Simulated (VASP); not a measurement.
# Be3CdSe4 (P-4m2) in VASP: notebook

One crystal, Be3CdSe4, is run at these levels: PBE; tasks: single point.

Everything below comes from runs of VASP 6.6.1. Logs are shortened: lines on timing, memory, paths and dates and some standing lists are left out, and cuts for length are marked.

### Step 1. Starting point

It takes space group P-4m2 (No. 115, tetragonal). Conventional cell: a = 3.789 Å, b = 3.789 Å, c = 11.176 Å, α = 90.00°, β = 90.00°, γ = 90.00°. Be (site symmetry 2mm) has 4 Se at 2.26 to 2.28 Å as nearest neighbours. Around Be (site symmetry -4m2) lie 4 Se at 2.28 Å. Around Cd (site symmetry -4m2) lie 4 Se at 2.64 Å. Se (site symmetry 2mm) is surrounded by 4 Be at 2.28 Å. Se (site symmetry 2mm) is surrounded by 2 Be at 2.26 Å.

The cell was built by a generator and needn't be a form met in nature.

### Step 2. Single point, PBE

Input file INCAR:

```
  PREC = Normal
  ENCUT = 520
  EDIFF = 1E-5
  ISMEAR = 0
  SIGMA = 0.05
  LREAL = Auto
  LASPH = T
  NELM = 80
  ALGO = Fast
  ISIF = 2
  LWAVE = F
  LCHARG = F
  GGA = PE
```

Input file KPOINTS:

```
regular mesh
0
Gamma
  5 5 2
```

Input file POSCAR:

```
Be3CdSe4
1.0
    3.7892900000      0.0000000000      0.0000000000
    0.0000000000      3.7892900000      0.0000000000
    0.0000000000      0.0000000000     11.1760400000
Be Cd Se
3 1 4
Direct
    0.5000000000      0.5000000000      0.2738880000
    0.5000000000      0.5000000000      0.7261120000
    0.0000000000      0.0000000000      0.5000000000
    0.0000000000      0.0000000000      0.0000000000
    0.5000000000      0.0000000000      0.3872880000
    0.0000000000      0.5000000000      0.6127120000
    0.5000000000      0.0000000000      0.8358320000
    0.0000000000      0.5000000000      0.1641680000
```

Potentials or basis: VASP PAW PBE potentials, release 64 (Be, Cd, Se).

The run is started by

```sh
$ cat potpaw_PBE.64/Be/POTCAR potpaw_PBE.64/Cd/POTCAR potpaw_PBE.64/Se/POTCAR > POTCAR
$ mpirun -np 1 vasp_std > vasp.out
```

OUTCAR:

```text
PREC = Normal
   ENCUT = 520
   EDIFF = 1E-5
   ISMEAR = 0
   LREAL = Auto
   LASPH = T
   NELM = 80
   ISIF = 2
   GGA = PE

 ion  position               nearest neighbor table
   1  0.500  0.500  0.274-   8 2.26   8 2.26   5 2.28   5 2.28
   2  0.500  0.500  0.726-   7 2.26   7 2.26   6 2.28   6 2.28
   3  0.000  0.000  0.500-   5 2.28   6 2.28   6 2.28   5 2.28
   4  0.000  0.000  0.000-   7 2.64   8 2.64   8 2.64   7 2.64
   5  0.500  0.000  0.387-   3 2.28   3 2.28   1 2.28   1 2.28
   6  0.000  0.500  0.613-   3 2.28   3 2.28   2 2.28   2 2.28
   7  0.500  0.000  0.836-   2 2.26   2 2.26   4 2.64   4 2.64
   8  0.000  0.500  0.164-   1 2.26   1 2.26   4 2.64   4 2.64

  LATTYP: Found a simple tetragonal cell.
 ALAT       =     3.7892900000
 C/A-ratio  =     2.9493757406

  Lattice vectors:

 A1 = (   3.7892900000,   0.0000000000,   0.0000000000)
 A2 = (   0.0000000000,   3.7892900000,   0.0000000000)
 A3 = (   0.0000000000,   0.0000000000,  11.1760400000)

Analysis of symmetry for initial positions (statically):
=====================================================================
 Subroutine PRICEL returns:
 Original cell was already a primitive cell.

 Routine SETGRP: Setting up the symmetry group for a
 simple tetragonal supercell.

 Subroutine GETGRP returns: Found  8 space group operations
 (whereof  8 operations were pure point group operations)
 out of a pool of 16 trial point group operations.

The static configuration has the point symmetry D_2d.

Analysis of symmetry for dynamics (positions and initial velocities):
=====================================================================
 Subroutine PRICEL returns:
 Original cell was already a primitive cell.

 Routine SETGRP: Setting up the symmetry group for a
 simple tetragonal supercell.

 Subroutine GETGRP returns: Found  8 space group operations
 (whereof  8 operations were pure point group operations)
 out of a pool of 16 trial point group operations.

The dynamic configuration has the point symmetry D_2d.

 Subroutine INISYM returns: Found  8 space group operations
 (whereof  8 operations are pure point group operations),
 and found     1 'primitive' translations

----------------------------------------------------------------------------------------

                                     Primitive cell

  volume of cell :     160.4736

  direct lattice vectors                    reciprocal lattice vectors
     3.789290000  0.000000000  0.000000000     0.263901681  0.000000000  0.000000000
     0.000000000  3.789290000  0.000000000     0.000000000  0.263901681  0.000000000
     0.000000000  0.000000000 11.176040000     0.000000000  0.000000000  0.089477131

  length of vectors
     3.789290000  3.789290000 11.176040000     0.263901681  0.263901681  0.089477131

  position of ions in fractional coordinates (direct lattice)
     0.500000000  0.500000000  0.273888000
     0.500000000  0.500000000  0.726112000
     0.000000000  0.000000000  0.500000000
     0.000000000  0.000000000  0.000000000
     0.500000000  0.000000000  0.387288000
     0.000000000  0.500000000  0.612712000
     0.500000000  0.000000000  0.835832000
     0.000000000  0.500000000  0.164168000

  ion indices of the primitive-cell ions
   primitive index   ion index
                 1           1
                 2           2
                 3           3
                 4           4
                 5           5
                 6           6
                 7           7
                 8           8

----------------------------------------------------------------------------------------

 KPOINTS: regular mesh

Automatic generation of k-mesh.
 Grid dimensions read from file:
 generate k-points for:    5    5    2

 Generating k-lattice:

  Cartesian coordinates                     Fractional coordinates (reciprocal lattice)
     0.052780336  0.000000000  0.000000000     0.200000000  0.000000000  0.000000000
     0.000000000  0.052780336  0.000000000     0.000000000  0.200000000  0.000000000
     0.000000000  0.000000000  0.044738566     0.000000000  0.000000000  0.500000000

  Length of vectors
     0.052780336  0.052780336  0.044738566

  Shift w.r.t. Gamma in fractional coordinates (k-lattice)
     0.000000000  0.000000000  0.000000000

 Subroutine IBZKPT returns following result:
 ===========================================

 Found     12 irreducible k-points:

 Following reciprocal coordinates:
            Coordinates               Weight
  0.000000  0.000000  0.000000      1.000000
  0.200000  0.000000  0.000000      4.000000
  0.400000  0.000000  0.000000      4.000000
  0.200000  0.200000  0.000000      4.000000
  0.400000  0.200000  0.000000      8.000000
  0.400000  0.400000  0.000000      4.000000
  0.000000  0.000000  0.500000      1.000000
  0.200000  0.000000  0.500000      4.000000
  0.400000  0.000000  0.500000      4.000000
  0.200000  0.200000  0.500000      4.000000
  0.400000  0.200000  0.500000      8.000000
  0.400000  0.400000  0.500000      4.000000
   k-points           NKPTS =     12   k-points in BZ     NKDIM =     12   number of bands    NBANDS=     26
   number of dos      NEDOS =    301   number of ions     NIONS =      8
   total plane-waves  NPLWV =  36864
   dimension x,y,z NGX =    24 NGY =   24 NGZ =   64
   dimension x,y,z NGXF=    48 NGYF=   48 NGZF=  128
   ions per type =               3   1   4
   NGX,Y,Z   is equivalent  to a cutoff of  10.53, 10.53,  9.52 a.u.
   NGXF,Y,Z  is equivalent  to a cutoff of  21.06, 21.06, 19.04 a.u.
 SYSTEM =  unknown system
   PREC   = normal    normal or accurate (medium, high low for compatibility)
   ISTART =      0    job   : 0-new  1-cont  2-samecut
   ICHARG =      2    charge: 1-file 2-atom 10-const
   ISPIN  =      1    spin polarized calculation?
   LNONCOLLINEAR =      F non collinear calculations
   LSORBIT =      F    spin-orbit coupling
   LASPH  =      T    aspherical Exc in radial PAW
   ENCUT  =  520.0 eV  38.22 Ry    6.18 a.u.   7.05  7.05 20.78*2*pi/ulx,y,z
   NELM   =     80;   NELMIN=  2; NELMDL= -5     # of ELM steps
   EDIFF  = 0.1E-04   stopping-criterion for ELM
   LREAL  =      T    real-space projection
   EDIFFG = 0.1E-03   stopping-criterion for IOM
   NSW    =      0    number of steps for IOM
   IBRION =     -1    ionic relax: 0-MD 1-quasi-New 2-CG
   NFREE  =      0    steps in history (QN), initial steepest desc. (CG)
   ISIF   =      2    stress and relaxation
   ISYM   =      2    0-nonsym 1-usesym 2-fastsym
   POTIM  = 0.5000    time-step for ionic-motion
   TEBEG  =    0.0;   TEEND  =   0.0 temperature during run
   PSTRESS=    0.0 pullay stress
   NELECT =      42.0000    total number of electrons
   NUPDOWN=      -1.0000    fix difference up-down
   EMIN   =  10.00;   EMAX   =-10.00  energy-range for DOS
   EFERMI =   0.00;   METHOD = LEGACY
   ISMEAR =     0;   SIGMA  =   0.05  broadening in eV -4-tet -1-fermi 0-gaus
   EFERMI_NEDOS =   21; number of points for ismear=-14 and -15
   IALGO  =     68    algorithm
   IMIX   =      4    mixing-type and parameters
     AMIX     =   0.40;   BMIX     =  1.00
     AMIX_MAG =   1.60;   BMIX_MAG =  1.00
  volume/ion in A,a.u.               =      20.06       135.37
  Fermi-wavevector in a.u.,A,eV,Ry     =   1.047185  1.978893 14.920098  1.096596
  Thomas-Fermi vector in A             =   2.182054
   LORBIT       =      0    0 simple, 1 ext, 2 COOP (PROOUT), +10 PAW based schemes
   GGA     = PE    functional components
   LHFCALC =     F    Hartree Fock is set to
   AEXX    =    0.0000 exact exchange contribution
   IVDW    =     0    specifies the selected vdW correction
   LEPSILON=     F    determine dielectric tensor
   LRPA    =     F    only Hartree local field effects (RPA)
 non-spin polarized calculation
 RMM-DIIS sequential band-by-band and
 Gauss-broadening in eV      SIGMA  =   0.05
  energy-cutoff  :      520.00
  volume of cell :      160.47
 maximum number of plane-waves:      4342
   NGX = 15   NGY = 15   NGZ = 41

 number of electron      42.0000030 magnetization

 Free energy of the ion-electron system (eV)
  ---------------------------------------------------
  ext. energy  EPLUGINS =         0.00000000
  ---------------------------------------------------
  free energy    TOTEN  =       -31.59687750 eV

  energy without entropy =      -31.59687750  energy(sigma->0) =      -31.59687750

 E-fermi :   2.9520     XC(G=0):  -9.2334

 val. band max:        2.6739755440   @ k =   0.0000   0.0000   0.0000
 cond. band min:       4.8199234865   @ k =   0.0000   0.0000   0.0000
 fundamental gap:      2.1459479424
 Fermi energy:         2.9519909865

 k-point     1 :       0.0000    0.0000    0.0000
  band No.  band energies     occupation
      1     -10.9264      2.00000
      2     -10.4371      2.00000
      3     -10.0615      2.00000
      4      -9.4457      2.00000
      5      -5.5336      2.00000
      6      -5.4311      2.00000
[... 18 lines left out ...]
     25       6.5727      0.00000
     26       6.5741      0.00000

 k-point     2 :       0.2000    0.0000    0.0000
  band No.  band energies     occupation
      1     -10.7120      2.00000
      2     -10.2848      2.00000
      3      -9.9583      2.00000
      4      -9.4599      2.00000
      5      -5.5159      2.00000
      6      -5.4216      2.00000
[... 18 lines left out ...]
     25       6.9804      0.00000
     26       7.9685      0.00000

 k-point     3 :       0.4000    0.0000    0.0000
  band No.  band energies     occupation
      1     -10.1793      2.00000
      2      -9.9707      2.00000
      3      -9.8214      2.00000
      4      -9.6590      2.00000
      5      -5.5001      2.00000
      6      -5.4059      2.00000
[... 18 lines left out ...]
     25       7.1416      0.00000
     26       7.4138      0.00000

 k-point     4 :       0.2000    0.2000    0.0000
  band No.  band energies     occupation
      1     -10.5097      2.00000
      2     -10.1401      2.00000
      3      -9.8578      2.00000
      4      -9.4499      2.00000
      5      -5.4648      2.00000
      6      -5.4435      2.00000
[... 18 lines left out ...]
     25       7.8898      0.00000
     26       7.9491      0.00000

 k-point     5 :       0.4000    0.2000    0.0000
  band No.  band energies     occupation
      1     -10.0203      2.00000
      2      -9.8467      2.00000
      3      -9.7197      2.00000
      4      -9.5783      2.00000
      5      -5.4424      2.00000
      6      -5.3792      2.00000
[... 18 lines left out ...]
     25       7.8608      0.00000
     26       8.2484      0.00000

 k-point     6 :       0.4000    0.4000    0.0000
  band No.  band energies     occupation
      1      -9.6843      2.00000
      2      -9.6180      2.00000
      3      -9.5545      2.00000
      4      -9.4890      2.00000
      5      -5.4460      2.00000
      6      -5.3641      2.00000
[... 18 lines left out ...]
     25       7.4350      0.00000
     26       7.5943      0.00000

 k-point     7 :       0.0000    0.0000    0.5000
  band No.  band energies     occupation
      1     -10.8792      2.00000
      2     -10.5829      2.00000
      3      -9.8735      2.00000
      4      -9.5369      2.00000
      5      -5.5425      2.00000
      6      -5.4312      2.00000
[... 18 lines left out ...]
     25       6.5267      0.00000
     26       6.8443      0.00000

 k-point     8 :       0.2000    0.0000    0.5000
  band No.  band energies     occupation
      1     -10.6708      2.00000
      2     -10.4076      2.00000
      3      -9.8102      2.00000
      4      -9.5267      2.00000
      5      -5.5159      2.00000
      6      -5.4217      2.00000
[... 18 lines left out ...]
     25       6.8025      0.00000
     26       7.7650      0.00000

 k-point     9 :       0.4000    0.0000    0.5000
  band No.  band energies     occupation
      1     -10.1584      2.00000
      2     -10.0222      2.00000
      3      -9.7758      2.00000
      4      -9.6740      2.00000
      5      -5.5011      2.00000
      6      -5.4059      2.00000
[... 18 lines left out ...]
     25       6.8544      0.00000
     26       7.6026      0.00000

 k-point    10 :       0.2000    0.2000    0.5000
  band No.  band energies     occupation
      1     -10.4740      2.00000
      2     -10.2429      2.00000
      3      -9.7410      2.00000
      4      -9.4996      2.00000
      5      -5.4630      2.00000
      6      -5.4437      2.00000
[... 18 lines left out ...]
     25       7.5573      0.00000
     26       7.7490      0.00000

 k-point    11 :       0.4000    0.2000    0.5000
  band No.  band energies     occupation
      1     -10.0023      2.00000
      2      -9.8896      2.00000
      3      -9.6827      2.00000
      4      -9.5903      2.00000
      5      -5.4440      2.00000
      6      -5.3792      2.00000
[... 18 lines left out ...]
     25       7.5272      0.00000
     26       8.1799      0.00000

 k-point    12 :       0.4000    0.4000    0.5000
  band No.  band energies     occupation
      1      -9.6752      2.00000
      2      -9.6362      2.00000
      3      -9.5420      2.00000
      4      -9.4923      2.00000
      5      -5.4461      2.00000
      6      -5.3649      2.00000
[... 18 lines left out ...]
     25       6.4761      0.00000
     26       6.9948      0.00000

------------------------ aborting loop because EDIFF is reached ----------------------------------------

  FORCE on cell =-STRESS in cart. coord.  units (eV):
  Direction    XX          YY          ZZ          XY          YZ          ZX
  --------------------------------------------------------------------------------------
  -------------------------------------------------------------------------------------
  Total        0.1046385      0.1046385      0.0952876      0.0000000     -0.0000000      0.0000000
  in kB        1.0447164      1.0447164      0.9513567      0.0000000     -0.0000000      0.0000000
  external PRESSURE =       1.0135965 kB  Pullay stress =       0.0000000 kB

 VOLUME and BASIS-vectors are now :
 -----------------------------------------------------------------------------
  energy-cutoff  :      520.00
  volume of cell :      160.47
      direct lattice vectors                 reciprocal lattice vectors
     3.789290000  0.000000000  0.000000000     0.263901681  0.000000000  0.000000000
     0.000000000  3.789290000  0.000000000     0.000000000  0.263901681  0.000000000
     0.000000000  0.000000000 11.176040000     0.000000000  0.000000000  0.089477131

 POSITION                                       TOTAL-FORCE (eV/Angst)
 -----------------------------------------------------------------------------------
      1.89464      1.89464      3.06098         0.000000     -0.000000     -0.000805
      1.89464      1.89464      8.11506         0.000000     -0.000000      0.000805
      0.00000      0.00000      5.58802         0.000000      0.000000     -0.000000
      0.00000      0.00000      0.00000         0.000000      0.000000     -0.000000
      1.89464      0.00000      4.32835         0.000000     -0.000000      0.014695
      0.00000      1.89464      6.84769         0.000000      0.000000     -0.014695
      1.89464      0.00000      9.34129         0.000000     -0.000000     -0.009047
      0.00000      1.89464      1.83475         0.000000     -0.000000      0.009047
 -----------------------------------------------------------------------------------
    total drift:                               -0.000000      0.000000     -0.000000

  FREE ENERGIE OF THE ION-ELECTRON SYSTEM (eV)
  ---------------------------------------------------
  free  energy   TOTEN  =       -31.5968775023 eV

  energy  without entropy=      -31.5968775023  energy(sigma->0) =      -31.59687750
```

Wall time 29 s (1 thread of Intel Xeon Platinum 8259CL at 2.50GHz (Skylake/Cascade Lake), shared host); peak memory 0.19 GiB.

Results:

| Item | Value |
| --- | --- |
| Free energy | -31.5969 eV |
| Pressure | 0.1 GPa |
| Largest force | 0.015 eV/Å |
| Band gap on the k mesh | 2.15 eV, direct |

Forces on the atoms (eV/Å):
```
Be   0.000  0.000 -0.001
Be   0.000  0.000  0.001
Be   0.000  0.000  0.000
Cd   0.000  0.000  0.000
Se   0.000  0.000  0.015
Se   0.000  0.000 -0.015
Se   0.000  0.000 -0.009
Se   0.000  0.000  0.009
```

Caveat: an odd mesh through Γ misses points on the zone boundary, where band edges often lie. As with any semilocal functional, this PBE gap is likely too small.

(Continued in part 2 of 2.)

A closer look at the VASP input:

The output of one of the VASP runs behind these results (Be3CdSe4, PBE, 5×5×2 mesh) holds a warning:

```
You have a (more or less) 'small supercell' and for smaller cells
it is recommended to use the reciprocal-space projection scheme!
The real-space optimization is not efficient for small cells and it
is also less accurate ...
Therefore, set LREAL=.FALSE. in the INCAR file.
```

LREAL = Auto evaluates the projectors on a real-space grid. That approximation is meant to save time in large cells, and LREAL = .FALSE. avoids its error.

The run was repeated with this line in the INCAR, all else as before:

```
LREAL = .FALSE.
```

The warning no longer appears.

|  | first run | second run |
| --- | --- | --- |
| energy per atom, σ → 0 (eV) | -3.9496 | -3.9497 |
| pressure (GPa) | 0.10 | 0.04 |
| gap on the k mesh (eV) | 2.15 | 2.15 |
| largest force on an atom (eV/Å) | 0.015 | 0.005 |

Here the changes are small in absolute terms, which could only be known by checking.

Both runs used VASP 6.6.1, the later one in a build with local bug fixes. The second took 14 s on one core of an Intel Xeon 6975P-C, on a shared host.
